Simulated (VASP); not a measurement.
**GW on GaN**

Aim: the quasiparticle gap of GaN, and what it costs to get it. The cell is of the wurtzite type, one of the forms listed for this formula. The start is a cell from a database of measured crystal structures.

Main program and level: VASP 6.6.1; PBE; plane waves and PAW (Ga_d_GW, N_GW), in the first sound run; inputs show where later runs differ.

**What experiment says.**

“Studying electronic properties in GaN without electrical contacts using γ-γ vs e−-γ Perturbed Angular Correlations” (2019, pmc:6823545) quotes from earlier work for GaN, wurtzite (bulk crystal): band gap (direct gap at Gamma, earlier experiment) 3.503 ± 0.005 eV [Cited literature value; temperature and sample not stated].

Report form: the programs' logs are mostly left out.

The database entry behind the starting cell has ideal inner coordinates that were not refined, so it need not match the best structure at ambient conditions.

### Step 1. Starting point

It takes space group P6_3mc (No. 186, hexagonal). The conventional cell has a = 3.190 Å, b = 3.190 Å, c = 5.189 Å, α = 90.00°, β = 90.00°, γ = 120.00°. Nearest to Ga lie 4 N at 1.95 Å. Nearest to N lie 4 Ga at 1.95 Å. Farther neighbours and most contacts between anions are not listed.

### Step 2. Ground state, k-mesh 3×3×2

The orbitals come from a self-consistent PBE run with a tight EDIFF and a narrow smearing. KPOINTS_OPT adds the bands along a path, which shows whether the mesh holds the band edges.

INCAR reads:

```
SYSTEM = GaN
PREC = Accurate
ENCUT = 450
EDIFF = 1E-08
NELM = 100
ISMEAR = 0
SIGMA = 0.01
LREAL = .FALSE.
ALGO = Normal
GGA = PE
NBANDS = 24
LORBIT = 11
LWAVE = .TRUE.
LCHARG = .FALSE.
KPAR = 2
```

POSCAR reads:

```
GaN
1.0
    3.1900000000      0.0000000000      0.0000000000
   -1.5950000000      2.7626210381      0.0000000000
    0.0000000000      0.0000000000      5.1890000000
Ga N
2 2
Direct
    0.6666666667      0.3333333333      0.0000000000
    0.3333333333      0.6666666667      0.5000000000
    0.6666666667      0.3333333333      0.3750000000
    0.3333333333      0.6666666667      0.8750000000
```

KPOINTS reads:

```
Automatic mesh
0
Gamma
3 3 2
0 0 0
```

KPOINTS_OPT reads:

```
Line mode
12
Line-mode
Reciprocal
  0.00000000   0.00000000   0.00000000 GAMMA
  0.50000000   0.00000000   0.00000000 M

  0.50000000   0.00000000   0.00000000 M
  0.33333333   0.33333333   0.00000000 K

  0.33333333   0.33333333   0.00000000 K
  0.00000000   0.00000000   0.00000000 GAMMA

  0.00000000   0.00000000   0.00000000 GAMMA
  0.00000000   0.00000000   0.50000000 A

  0.00000000   0.00000000   0.50000000 A
  0.50000000   0.00000000   0.50000000 L

  0.50000000   0.00000000   0.50000000 L
  0.33333333   0.33333333   0.50000000 H

  0.33333333   0.33333333   0.50000000 H
  0.00000000   0.00000000   0.50000000 A

  0.50000000   0.00000000   0.50000000 L
  0.50000000   0.00000000   0.00000000 M

  0.33333333   0.33333333   0.00000000 K
  0.33333333   0.33333333   0.50000000 H
```

PAW data sets: Ga_d_GW and N_GW (PBE family, release 64).

Launch:

```console
mpirun -np 8 vasp_std
```

Wall time 20 s (8 MPI ranks of AMD EPYC 7R43, shared host); peak memory 0.77 GiB.

Numbers from this step:

* free energy (TOTEN): -23.98 eV
* Fermi energy: 5.308 eV
* pressure: 3.788 GPa
* least gap on mesh and path: 1.860 eV
* least direct gap on mesh and path: 1.860 eV

The highest empty bands on the path are converged less tightly, to about 0.1 eV. Electronic bands along the path, in eV, zero at the valence-band top; v1 is the highest filled band, c1 the lowest empty one:

```tsv
point	v4	v3	v2	v1	c1	c2	c3	c4
Γ	-1.05	-0.07	0.00	0.00	1.86	4.18	9.17	9.78
0.55 of the way	-3.19	-2.12	-0.89	-0.56	4.44	5.82	7.12	8.41
M	-4.26	-2.76	-2.26	-0.99	4.98	5.49	5.99	8.56
0.45 of the way	-4.23	-3.51	-2.39	-1.76	5.58	6.33	6.42	8.43
K	-5.31	-3.04	-3.04	-2.71	5.05	7.76	7.76	8.38
0.55 of the way	-3.36	-2.16	-0.84	-0.79	4.57	6.59	7.45	7.67
Γ	-1.05	-0.07	0.00	0.00	1.86	4.18	9.17	9.78
0.45 of the way	-0.93	-0.93	-0.14	-0.14	2.92	4.27	8.83	9.62
A	-0.54	-0.54	-0.54	-0.54	4.19	4.19	8.42	8.42
0.45 of the way	-2.04	-2.04	-1.20	-1.20	5.22	5.22	7.55	7.55
L	-1.95	-1.95	-1.93	-1.93	4.32	4.32	7.70	7.70
0.45 of the way	-3.07	-3.07	-1.64	-1.64	5.16	5.16	8.02	8.02
H	-4.21	-4.21	-1.51	-1.51	6.35	6.35	7.26	7.26
0.45 of the way	-2.31	-2.31	-1.88	-1.88	5.63	5.63	7.68	7.68
A	-0.54	-0.54	-0.54	-0.54	4.19	4.19	8.42	8.42
jump to L	-1.95	-1.95	-1.93	-1.93	4.32	4.32	7.70	7.70
0.45 of the way	-3.20	-2.49	-1.68	-1.34	4.16	5.00	7.61	7.70
M	-4.26	-2.76	-2.26	-0.99	4.98	5.49	5.99	8.56
jump to K	-5.31	-3.04	-3.04	-2.71	5.05	7.76	7.76	8.38
0.45 of the way	-5.06	-3.14	-2.34	-2.34	5.69	7.23	7.23	8.20
H	-4.21	-4.21	-1.51	-1.51	6.35	6.35	7.26	7.26
```

Of the projections kept (Ga, N), the largest for each band there; the rest of the weight can lie on other orbitals:

```tsv
point	v4	v3	v2	v1	c1	c2	c3	c4
Γ	N 0.72	N 0.78	N 0.79	N 0.79	N 0.59	Ga 0.71	N 0.82	Ga 1.00
M	N 0.54	N 0.65	N 0.63	N 0.73	Ga 0.88	Ga 0.58	Ga 0.52	N 0.65
K	N 0.54	N 0.60	N 0.60	N 0.63	Ga 0.88	N 0.56	N 0.56	N 0.73
Γ	N 0.72	N 0.78	N 0.79	N 0.79	N 0.59	Ga 0.71	N 0.82	Ga 1.00
A	N 0.74	N 0.74	N 0.74	N 0.74	N 0.54	N 0.54	Ga 0.62	Ga 0.62
L	N 0.68	N 0.68	N 0.68	N 0.68	Ga 0.73	Ga 0.73	Ga 0.76	Ga 0.76
```

The cell has a gap of 1.86 eV on mesh and path and a pressure of +3.8 GPa, which holds the misfit of the given cell and coordinates with this functional, and any error of cutoff, mesh and data sets. Spin-orbit coupling is left out, which can shift or reorder these edges. Forces of up to 0.10 eV/Å remain in these settings.

### Step 3. Empty bands, k-mesh 3×3×2

ALGO = Exact makes the empty bands from the converged ground state in one step. LOPTICS writes the k-derivatives of the orbitals (WAVEDER), which give the long-wavelength limit of the screening.

INCAR reads:

```
SYSTEM = GaN
PREC = Accurate
ENCUT = 450
ISMEAR = 0
SIGMA = 0.01
LREAL = .FALSE.
GGA = PE
NBANDS = 104
ALGO = Exact
NELM = 1
LWAVE = .TRUE.
LCHARG = .FALSE.
LOPTICS = .TRUE.
NEDOS = 1000
CSHIFT = 0.1
```

POSCAR is that of step 2.

KPOINTS is that of step 2.

Launch:

```console
mpirun -np 8 vasp_std
```

Elapsed: 6.8 s, on 8 MPI ranks; peak memory 0.88 GiB; 47 s of CPU time.

The gap is read at the computed k points alone, so it is an upper bound if they miss the band edges.

A gap read on the k-mesh alone can miss the band edges.

Numbers from this step:

| Property | Result |
| --- | --- |
| gap on the k-mesh | 1.860 eV |
| least direct gap on the k-mesh | 1.860 eV |

WAVECAR now holds 104 bands for 36 electrons. Its independent-particle dielectric tensor has xx, yy, zz = 12.1, 12.1, 10.0 on this mesh, which isn't tested for convergence in mesh or bands and lacks local fields.

### Step 4. G0W0, k-mesh 3×3×2

This step: G0W0 on PBE; plane waves and PAW (Ga_d_GW, N_GW) (VASP 6.6.1).

One pass of GW corrects the levels to first order, with G and W from the starting orbitals.

INCAR reads:

```
SYSTEM = GaN
PREC = Accurate
ENCUT = 450
ISMEAR = 0
SIGMA = 0.01
LREAL = .FALSE.
GGA = PE
NBANDS = 104
ALGO = EVGW0
NELMGW = 1
ENCUTGW = 100
NOMEGA = 48
PRECFOCK = Fast
NBANDSGW = 32
LWAVE = .FALSE.
LCHARG = .FALSE.
```

POSCAR is that of step 3.

KPOINTS is that of step 3.

Launch:

```console
mpirun -np 8 vasp_std
```

Elapsed: 19 s, on 8 MPI ranks; peak memory 0.77 GiB.

Numbers from this step:

| Property | Result |
| --- | --- |
| quasiparticle gap on the mesh | 2.873 eV |
| smallest direct quasiparticle gap on the mesh | 2.873 eV |
| gap of the starting orbitals on the mesh | 1.860 eV |

GW takes the gap from 1.860 to 2.873 eV. Spin-orbit coupling is left out. The value holds for 104 bands, ENCUTGW = 100 eV and this mesh, and isn't shown to be converged in them.

### Step 5. Ground state, k-mesh 3×3×4

This step: PBE; plane waves and PAW (Ga_d_GW, N_GW) (VASP 6.6.1).

The orbitals come from a self-consistent PBE run. EDIFF is tight for accurate orbitals, and a narrow smearing avoids fractional occupations.

INCAR reads:

```
SYSTEM = GaN
PREC = Accurate
ENCUT = 450
EDIFF = 1E-08
NELM = 100
ISMEAR = 0
SIGMA = 0.01
LREAL = .FALSE.
ALGO = Normal
GGA = PE
NBANDS = 24
LORBIT = 11
LWAVE = .TRUE.
LCHARG = .FALSE.
KPAR = 4
```

POSCAR is that of step 4.

KPOINTS reads:

```
Automatic mesh
0
Gamma
3 3 4
0 0 0
```

Launch:

```console
mpirun -np 8 vasp_std
```

Wall time 5.8 s (8 MPI ranks); peak memory 0.89 GiB; 40 s of CPU time.

The cell has a gap of 1.86 eV on this mesh and a pressure of +4.0 GPa, which holds the misfit of the given cell and coordinates with this functional, and any error of cutoff, mesh and data sets. Spin-orbit coupling is left out, which can shift or reorder these edges. Forces of up to 0.11 eV/Å remain in these settings.

### Step 6. Empty bands, k-mesh 3×3×4

The empty bands are made again, for the run that follows.

INCAR reads:

```
SYSTEM = GaN
PREC = Accurate
ENCUT = 450
ISMEAR = 0
SIGMA = 0.01
LREAL = .FALSE.
GGA = PE
NBANDS = 104
ALGO = Exact
NELM = 1
LWAVE = .TRUE.
LCHARG = .FALSE.
LOPTICS = .TRUE.
NEDOS = 1000
CSHIFT = 0.1
```

POSCAR is that of step 5.

KPOINTS is that of step 5.

Launch:

```console
mpirun -np 8 vasp_std
```

Run time: 10 s. Hardware: 8 MPI ranks; peak memory 0.95 GiB.

### Step 7. G0W0, k-mesh 3×3×4

This step: G0W0 on PBE; plane waves and PAW (Ga_d_GW, N_GW) (VASP 6.6.1).

The mesh goes to 3×3×4.

INCAR reads:

```
SYSTEM = GaN
PREC = Accurate
ENCUT = 450
ISMEAR = 0
SIGMA = 0.01
LREAL = .FALSE.
GGA = PE
NBANDS = 104
ALGO = EVGW0
NELMGW = 1
ENCUTGW = 100
NOMEGA = 48
PRECFOCK = Fast
NBANDSGW = 32
LWAVE = .FALSE.
LCHARG = .FALSE.
```

POSCAR is that of step 6.

KPOINTS is that of step 6.

Launch:

```console
mpirun -np 8 vasp_std
```

The job ended after 68 s (8 MPI ranks; peak memory 0.88 GiB; 8.6 min of CPU time).

The gap is now 2.899 eV, +26 meV against the GW run before. The band edges change places after GW: the least gap now runs from band 16 at Γ to band 19 at Γ, while the states that bound the starting gap (band 17 at Γ, band 19 at Γ) lie 2.954 eV apart. Spin-orbit coupling is left out.

### Step 8. Ground state, k-mesh 6×6×4

This step: PBE; plane waves and PAW (Ga_d_GW, N_GW) (VASP 6.6.1).

Many-body steps start from the orbitals of a self-consistent run, here PBE. EDIFF is tight for accurate orbitals, and a narrow smearing avoids fractional occupations.

INCAR reads:

```
SYSTEM = GaN
PREC = Accurate
ENCUT = 450
EDIFF = 1E-08
NELM = 100
ISMEAR = 0
SIGMA = 0.01
LREAL = .FALSE.
ALGO = Normal
GGA = PE
NBANDS = 24
LORBIT = 11
LWAVE = .TRUE.
LCHARG = .FALSE.
KPAR = 8
```

POSCAR is that of step 7.

KPOINTS reads:

```
Automatic mesh
0
Gamma
6 6 4
0 0 0
```

Launch:

```console
mpirun -np 8 vasp_std
```

Run time: 11 s. Hardware: 8 MPI ranks; peak memory 1 GiB.

The cell has a gap of 1.89 eV on this mesh and a pressure of +3.6 GPa, which holds the misfit of the given cell and coordinates with this functional, and any error of cutoff, mesh and data sets. Spin-orbit coupling is left out, which can shift or reorder these edges. Forces of up to 0.12 eV/Å remain in these settings.

### Step 9. Empty bands, k-mesh 6×6×4

INCAR reads:

```
SYSTEM = GaN
PREC = Accurate
ENCUT = 450
ISMEAR = 0
SIGMA = 0.01
LREAL = .FALSE.
GGA = PE
NBANDS = 104
ALGO = Exact
NELM = 1
LWAVE = .TRUE.
LCHARG = .FALSE.
LOPTICS = .TRUE.
NEDOS = 1000
CSHIFT = 0.1
```

POSCAR is that of step 8.

KPOINTS is that of step 8.

Launch:

```console
mpirun -np 8 vasp_std
```

Wall time 29 s (8 MPI ranks); peak memory 1.2 GiB; 3.6 min of CPU time.

### Step 10. G0W0, k-mesh 6×6×4

This step: G0W0 on PBE; plane waves and PAW (Ga_d_GW, N_GW) (VASP 6.6.1).

The mesh goes to 6×6×4.

INCAR reads:

```
SYSTEM = GaN
PREC = Accurate
ENCUT = 450
ISMEAR = 0
SIGMA = 0.01
LREAL = .FALSE.
GGA = PE
NBANDS = 104
ALGO = EVGW0
NELMGW = 1
ENCUTGW = 100
NOMEGA = 48
PRECFOCK = Fast
NBANDSGW = 32
LWAVE = .FALSE.
LCHARG = .FALSE.
```

POSCAR is that of step 9.

KPOINTS is that of step 9.

Launch:

```console
mpirun -np 8 vasp_std
```

Wall time 11 min (8 MPI ranks); peak memory 1.6 GiB; 83 min of CPU time.

The gap is now 3.034 eV, +135 meV against the GW run before. Spin-orbit coupling is left out.

### Step 11. Summary

This step: GW series: G0W0 on PBE; plane waves and PAW (VASP 6.6.1).

This step runs nothing: it gathers the runs above.

Cost is wall time times ranks on a shared host, with the step that makes the empty bands. GW runs:

```tsv
level	bands	ENCUTGW (eV)	NOMEGA	k mesh	starting gap (eV)	quasiparticle gap (eV)	direct gap (eV)	cost (core minutes)
G0W0	104	100	48	3x3x2	1.86	2.873	2.873	3.47
G0W0	104	100	48	3x3x4	1.859	2.899	2.899	10.4
G0W0	104	100	48	6x6x4	1.894	3.034	3.034	89.36
```

### Step 12. Outcome

```
G0W0 on PBE, 104 bands, ENCUTGW 100 eV, NOMEGA 48, mesh 6×6×4 : 1.894 → 3.034 eV
G0W0 on PBE, 104 bands, ENCUTGW 100 eV, NOMEGA 48, mesh 3×3×2 : 1.860 → 2.873 eV
```

**Reading.** G0W0 gives a quasiparticle gap of 3.034 eV on the mesh, 1.14 eV over the PBE gap on the same mesh. On mesh and path the starting valence top lies at Γ and the conduction bottom at Γ, so the starting gap is direct. Both points lie on the GW mesh. The steps of the series move the gap by +26, +135 meV; the last costs 8.6 times the one before. The last step lies outside a tolerance of 30 meV, picked for this account, and the last two together move the gap by +161 meV. Every mesh holds the starting band edges. Bands and response cutoff weren't varied. In the run G0W0 on PBE with 104 bands, ENCUTGW 100 eV and the 3×3×4 mesh, the band edges change places after GW: the least gap now runs from band 16 at Γ to band 19 at Γ, while the states that bound the starting gap (band 17 at Γ, band 19 at Γ) lie 2.954 eV apart. Its difference to runs where they don't change places compares unlike states. In Ga_d_GW the d shell is in the valence without all the semicore s and p states of the same shell; those stay frozen in the core, and how far that moves the GW gap wasn't tested here. Spin-orbit coupling is left out; with Ga in the cell it can split or shift band edges, by an amount that depends on which atoms form them and isn't tested here. The given cell is kept, although it stands at +3.8 GPa at PBE and ENCUT = 450 eV, which holds the mismatch of the given cell with this functional and any basis-set error. Not tabulated here, as repeats of values shown or as unfit to read for their mesh, reference level or band range: eps2 curves (empty bands); eps1 curves and static values (empty bands); gaps (empty bands).

Calculation against experiment:

```
                  quantity  measured              PBE      G0W0 on PBE
band gap (direct gap) (eV)     3.503  1.86 (-1.64 eV)  3.03 (-0.47 eV)
```

Measured values from pmc:6823545 (2019).

How well it matches: The band gap is off by -0.47 eV at G0W0 on PBE: fair agreement. Zero-point and thermal motion shift the measured gap. No cell relaxation is part of this session.

### A fault in the set-up: too few frequencies

The frequency grid of the run of step 4 drew no warning, which doesn't mean that it is fine enough. With NOMEGA = 48 and the range left to VASP, the grid reaches 268 eV, and near 10 eV its points lie 0.65 eV apart. A coarse grid also brings a wide broadening, because the default CSHIFT goes as OMEGAMAX/NOMEGA, and that shifts the quasiparticle levels.

The cure is more frequencies, with the end of the grid's dense part (OMEGAMAX) set by hand. CSHIFT is fixed as well, or the broadening would change with every grid. After a fresh ground state and empty bands, the GW step runs with these changes:

```diff
-NOMEGA = 48
+NOMEGA = 384
+MAXMEM = 1400
+OMEGAMAX = 30
+CSHIFT = 0.2
```

MAXMEM only caps each rank's memory. Started by `mpirun -np 8 vasp_std`, it gives these band edges in OUTCAR:

```text
 k-point   1 :       0.0000    0.0000    0.0000
  band No.  KS-energies  QP-energies   sigma(KS)   V_xc(KS)     V^pw_x(r,r')   Z            occupation Imag(sigma)
    ...
     18       5.2176       4.9647     -18.0810     -17.7420     -21.7674       0.7460       2.0000       0.0486
     19       7.0777       7.7705     -12.4983     -13.3993      -8.5841       0.7688       0.0000      -0.0441
```

One finer run alone wouldn't show convergence, so it is part of a series:

| run | NOMEGA | OMEGAMAX (eV) | CSHIFT (eV) | spacing near 10 eV (eV) | gap (eV) | wall time |
| --- | --- | --- | --- | --- | --- | --- |
| first run | 48 | default | default | 0.65 | 2.873 | 19 s |
| the same again | 48 | default | default | 0.65 | 2.873 | 11 s |
| test | 192 | 30 | 0.4 | 0.30 | 2.830 | 13 s |
| test | 192 | 30 | 0.2 | 0.30 | 2.803 | 14 s |
| rerun | 384 | 30 | 0.2 | 0.15 | 2.806 | 18 s |

Doubling the grid from 192 to 384 points moves the gap by 2 meV. Halving the broadening from 0.4 to 0.2 eV moves it by 26 meV. That leaves about 0.03 eV of doubt from the frequency integration. Differences are taken before rounding. The first run was on 8 MPI ranks of AMD EPYC 7R43 (Zen 3), shared host. The new runs used another build of VASP 6.6.1, on 8 MPI ranks of AMD EPYC (Zen 4) in a virtual machine, shared host.

Each of these GW runs was repeated in this way:

| run | first gap (eV) | rerun (eV) | change (eV) | NOMEGA | last doubling (eV) | wall time, on various hosts |
| --- | --- | --- | --- | --- | --- | --- |
| G0W0 on PBE, 3×3×2 mesh (step 4) | 2.873 | 2.806 | -0.067 | 48 → 384 | +0.002 | 19 s (8 ranks) → 18 s (8 ranks) |
| G0W0 on PBE, 3×3×4 mesh (step 7) | 2.899 | 2.872 | -0.027 | 48 → 384 | 0.000 | 68 s (8 ranks) → 40 s (8 ranks) |
| G0W0 on PBE, 6×6×4 mesh (step 10) | 3.034 | 3.015 | -0.018 | 48 → 384 | +0.001 | 11 min (8 ranks) → 3.7 min (13 ranks) |

The coarse grids put every gap too high, by 0.02 to 0.07 eV. The reruns' values replace them. The error isn't the same in every run: differences between these gaps change by up to 0.05 eV, so comparisons between the runs should be read from the reruns too. Anything else that rests on VASP's first quasiparticle levels still carries the first grid's error. Convergence in the bands, the response cutoff and the k mesh is a separate matter, which this test doesn't settle.

[Lines on the potential files, build, host, timing and source positions are cut from VASP's logs without a mark.]

[Logs are printed without paths, hosts, clocks, repeated set-up lines and the standing remarks that a program may print on its own settings, such as how far it seeks lower states.]

[Hosts, paths, dates, database ids (printed as entryN), source tags and the programs' standing remarks are cut or masked in the printed files.]

[Pressures printed for these runs are not shown converged in the cutoff: they can be off by several GPa and have the wrong sign.]

[In band tables of VASP the shares of atoms and orbitals are scaled to a sum of 1 inside the atoms' spheres.]
